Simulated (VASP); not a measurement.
# TiClO: structure and properties in VASP, part 6 of 6

What structure and properties does rev-vdW-DF2 give TiClO, and how near are they to the measured ones? The start is a cell from a database of measured crystal structures.

VASP 6.6.1; rev-vdW-DF2, no spin polarisation; plane waves and PAW (Ti_sv, Cl, O).

Still holding for the runs below: This run has no spin polarisation, although Ti can carry a moment. The k-mesh is coarse for a metal.

So far. Step 13 (Volume scan with rev-vdW-DF2 (run 6)): The run ends at a pressure of -4.38 GPa, with forces up to 0.35 eV/Å.

The database entry behind the starting cell differs from later determinations by our own check (old inner coordinates), so it need not match the best structure at ambient conditions.

**14. Volume scan with rev-vdW-DF2 (run 7)**

A prediction first. A parabola through the 6 pressures of evenly scaled cells so far, P = -0.01 -122.2 t +277 t² GPa with t = ln(V/V₁) and V₁ the volume at scale 1, gives -6.19 GPa at t = +0.0583.

INCAR reads:

```
SYSTEM = TiClO
PREC = Accurate
ENCUT = 520
EDIFF = 1E-06
NELM = 100
ISMEAR = 0
SIGMA = 0.05
LREAL = .FALSE.
ALGO = Normal
GGA = MK
AGGAC = 0
LUSE_VDW = .TRUE.
PARAM1 = 0.1234
PARAM2 = 0.711357
ZAB_VDW = -1.8867
LASPH = .TRUE.
NBANDS = 31
LORBIT = 11
LWAVE = .FALSE.
LCHARG = .FALSE.
KPAR = 4
ISIF = 2
```

POSCAR reads:

```
TiClO
1.0
    3.3163747430      0.0000000000      0.0000000000
    0.0000000000      4.0770108037      0.0000000000
    0.0000000000      0.0000000000      7.6282899801
Ti Cl O
2 2 2
Direct
    0.0000000000      0.5000000000      0.0909541037
    0.5000000000      0.0000000000      0.9090458963
    0.5000000000      0.5000000000      0.3297084860
    0.0000000000      0.0000000000      0.6702915140
    0.5000000000      0.5000000000      0.9198610333
    0.0000000000      0.0000000000      0.0801389667
```

KPOINTS reads:

```
Automatic mesh
0
Gamma
7 6 3
0 0 0
```

The projector-augmented-wave data sets are Ti_sv, Cl and O (PBE family, release 64).

Command:

```console
$ mpirun -np 4 vasp_std
```

Log:

```text
[... set-up lines as in an earlier step ...]
 entering main loop
       N       E                     dE             d eps       ncg     rms          rms(c)
DAV:   1     0.654124142799E+03    0.65412E+03   -0.25176E+04  1984   0.172E+03
DAV:   2     0.610290454669E+02   -0.59310E+03   -0.57231E+03  2141   0.504E+02
DAV:   3    -0.350843179045E+02   -0.96113E+02   -0.94676E+02  3208   0.182E+02
DAV:   4    -0.415924802081E+02   -0.65082E+01   -0.64460E+01  2987   0.448E+01
[...]
DAV:  13    -0.327502665304E+02   -0.53640E-05   -0.93662E-05  2931   0.821E-02    0.238E-02
DAV:  14    -0.327502626403E+02    0.38901E-05   -0.12327E-05  2694   0.256E-02    0.906E-03
DAV:  15    -0.327502626523E+02   -0.11960E-07   -0.53773E-06  2260   0.144E-02
   1 F= -.32750263E+02 E0= -.32748470E+02  d E =-.358471E-02
```

Elapsed: 2.2 min, on 4 MPI ranks of Intel Xeon Platinum 8488C (Sapphire Rapids), shared host; peak memory 2.2 GiB; 8.8 min of CPU time.

From OUTCAR (step 14):

```text
  Total       -4.1296090     -4.4156226     -3.5149972      0.0000000      0.0000000      0.0000000
  in kB      -64.1485524    -68.5914331    -54.6012906      0.0000000      0.0000000      0.0000000
  external PRESSURE =     -62.4470920 kB  Pullay stress =       0.0000000 kB

 POSITION                                       TOTAL-FORCE (eV/Angst)
 -----------------------------------------------------------------------------------
      0.00000      2.03851      0.69382         0.000000      0.000000     -0.073427
      1.65819      0.00000      6.93447         0.000000      0.000000      0.073427
      1.65819      2.03851      2.51511         0.000000      0.000000     -0.503662
      0.00000      0.00000      5.11318         0.000000      0.000000      0.503662
      1.65819      2.03851      7.01697         0.000000      0.000000      0.453975
      0.00000      0.00000      0.61132         0.000000      0.000000     -0.453975
 -----------------------------------------------------------------------------------
    total drift:                                0.000000     -0.000000      0.000000

  FREE ENERGIE OF THE ION-ELECTRON SYSTEM (eV)
  ---------------------------------------------------
  free  energy   TOTEN  =       -32.7502626523 eV

  energy  without entropy=      -32.7466779416  energy(sigma->0) =      -32.74847030

[... 1 part as in an earlier step ...]

[... 2 further parts left out ...]
[key lines of the parts left out:]
E-fermi :   4.4689
```

The pressure falls from -4.38 to -6.24 GPa. The parabola predicted -6.19 GPa, +0.06 GPa off.

**15. Comparing the runs**

Times are for 4 MPI ranks of Intel Xeon Platinum 8488C (Sapphire Rapids), shared host. The runs compared:

```csv
no.,volume scale,energy above the lowest point (meV/atom),pressure (GPa),time,memory (GiB)
1,0.94,25.84,8.621,2.1 min,1.9
2,0.96,11.31,5.432,2 min,1.9
3,0.98,2.91,2.570,2.1 min,1.9
4,1,0,-9.12e-4,2 min,1.9
5,1.02,2.05,-2.310,2 min,1.9
6,1.04,8.54,-4.381,2.2 min,2.0
7,1.06,19,-6.245,2.2 min,2.2
```

**16. Fit for rev-vdW-DF2**

This step: Birch-Murnaghan fit, rev-vdW-DF2; plane waves and PAW (VASP 6.6.1).

This step runs nothing: it gathers the runs above.

Numbers from this step:

```
pressure derivative of the bulk modulus : 4.379
r.m.s. error of the fit                 : 4.37e-6 eV/atom
minimum inside the sampled range        : yes
bulk modulus                            : 121.2 GPa
equilibrium volume of the fit           : 16.24 Å³/atom
```

Energy above the fitted minimum against volume:

```csv
volume (Å³/atom),energy above the fitted minimum (eV/atom)
15.244,0.0258
15.569,0.0113
15.893,0.00291
16.217,3.6e-6
16.541,0.00206
16.866,0.00854
17.190,0.0190
```

The fitted volume lies +0.14 % from the relaxed one. At a finite cutoff and mesh the minimum of the energy and the zero of the stress don't quite coincide, and the relaxation stops at a threshold. The atoms bear forces along the scan, since they were held; freeing them would lower the modulus.

**17. Summary of results**

```yaml
relaxed_volume: 16.22 Å³/atom
relaxed_conventional_cell_a_b_c: 3.253, 3.999, 7.482 Å
space_group_after_relaxing_within_0p02_a: Pmmn (No. 59)
band_gap: none, a metal
dos_at_the_fermi_level: 3.96 states/eV/cell
highest_zone_centre_mode: 566 cm⁻¹
bulk_modulus_from_the_fit: 121 GPa
volume_from_the_fit: 16.2 Å³/atom
```

With rev-vdW-DF2, TiClO relaxes to 16.22 Å³/atom in space group Pmmn (held by the symmetry of the run), comes out as a metal and has a bulk modulus of 121 GPa at fixed shape and positions, an upper bound. Against the listed cell the volume lies -5.4 % (a -3.8 %, b +5.5 %, c -6.8 %). Band structure (rev-vdW-DF2): Of the bands kept, 2 cross the Fermi level on this path. Zone-centre phonons (rev-vdW-DF2): The highest mode in this list at Γ, 566.3 cm⁻¹, is mostly motion of O (85 % of the kinetic energy). The scan held shape and positions, so its modulus is an upper bound, and a miss against the measured one is not the functional's alone. The k-sampling is coarse for a metal, so the Fermi level, pressures and the shape of the cell carry errors. Magnetism was not tested. Modes at Γ alone can't show that the crystal is stable at other wave vectors. No search among competing phases was made, and a listed structure need not be the one stable at ambient conditions. All values are for a static lattice at zero temperature.

Comparison with the measured values:

```
                                                       quantity  measured     rev-vdW-DF2  Birch-Murnaghan fit, rev-vdW-DF2
lattice constant a (our axis b, matched by order of length) (Å)    3.7829  3.999 (+5.7 %)                                 -
lattice constant b (our axis a, matched by order of length) (Å)    3.3415  3.253 (-2.7 %)                                 -
                                         lattice constant c (Å)    8.0305  7.482 (-6.8 %)                                 -
                                             bulk modulus (GPa)        31               -                    121 (+290.9 %)
               Raman mode, Ag mode 1 (mainly Cl motion … (cm⁻¹)       203   161 (-20.6 %)                                 -
               Raman mode, Ag mode 2 (mainly Ti motion … (cm⁻¹)     364.8    341 (-6.4 %)                                 -
                Raman mode, Ag mode 3 (mainly O motion … (cm⁻¹)     430.9    405 (-6.1 %)                                 -
```

Measured values from arxiv:cond-mat/0503203 (2005), arxiv:0806.2396 (2008) and arxiv:0704.0170 (2007).

**Verdict.** Measured modes were matched to the nearest mode of that symmetry; at rev-vdW-DF2, 3 of them have a partner, and the computed frequencies miss them by 11.0 % on average (mean signed -11.0 %). The lattice constant a is off by +5.7 %. The lattice constant b is off by -2.7 %. The lattice constant c is off by -6.8 %. The bulk modulus is off by +290.9 %. The magnetic state of these runs (no moments) need not be that of the sample, so the match is not graded. Zero-point motion and thermal expansion (measured at up to 300 K) are not in the computed lattice constants, bulk modulus and Raman mode.

[Lines on the potential files, build, host, timing and source positions are cut from VASP's logs without a mark.]

[Logs are printed without paths, hosts, clocks, repeated set-up lines and the standing remarks that a program may print on its own settings, such as how far it seeks lower states.]

[Hosts, paths, dates, database ids (printed as entryN), source tags and the programs' standing remarks are cut or masked in the printed files.]

[A measured line is paired with the nearest computed mode of its activity, which favours agreement.]

[In band tables of VASP the shares of atoms and orbitals are scaled to a sum of 1 inside the atoms' spheres.]
